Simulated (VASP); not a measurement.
The system is MgS.

```
Mg S
1.0
     0.00000    2.55457    2.55457
     2.55457    0.00000    2.55457
     2.55457    2.55457    0.00000
Mg S
1 1
Direct
  0.00000 0.00000 0.00000
  0.50000 0.50000 0.50000
```

Base run:

```yaml
Program: VASP 6.6.1
Functional: LDA
Potentials_or_basis: VASP PAW LDA potentials, release 64 (Mg, S)
Cutoff: 520 eV
k_mesh: 8 × 8 × 8
Occupations: gaussian, width 0.01 eV
Spin: no spin polarisation
```

Its results: band gap on the k mesh 2.67 eV, indirect (least direct gap 3.94 eV); pressure 0.4 GPa.

Task: The run is repeated on the same cell with these changes: potentials or basis from VASP PAW LDA potentials, release 64 (Mg, S) to VASP PAW LDA potentials, release 64 (Mg_sv, S); cutoff from 520 eV to 600 eV; further incar settings from ALGO = Normal; EDIFF = 1e-06; NBANDS = 11 to ALGO = Normal; EDIFF = 1e-06; NBANDS = 15; valence electrons from 8 to 16. What comes out?

Result: Band gap on the k mesh 2.71 eV, indirect (least direct gap 3.96 eV); pressure 1.0 GPa.

Caveats: the cutoff is under 1.25 times the usual one of these potentials, so pressure, stress and relaxed cells hold a basis-set (Pulay) error (some runs).

A k mesh can miss the band edges.

Checking the settings:

A setting needs another look in one of the VASP runs behind these results (MgS, LDA, 8×8×8 mesh, Mg_sv). ENCUT = 600 eV leaves little margin over the default cutoff (ENMAX) of the Mg_sv potential. An incomplete basis shows most in the stress, where it acts as a false pressure (Pulay stress), and so also in a relaxed cell. The usual choice for stresses is about 1.3 times the largest ENMAX.

So the calculation was run again with this line in the INCAR, all else as before:

```
ENCUT = 650
```

|  | first run | second run |
| --- | --- | --- |
| pressure (GPa) | 1.02 | 0.87 |
| gap on the k mesh (eV) | 2.71 | 2.70 |

Here the changes are small in absolute terms, which could only be known by checking.

Both runs used VASP 6.6.1, the later one in a build with local bug fixes that don't change this comparison. The second took 5.9 s on one core of an Intel Xeon 6975P-C, on a shared host.

The runs were launched with `mpirun -np 1 vasp_std > vasp.out`.
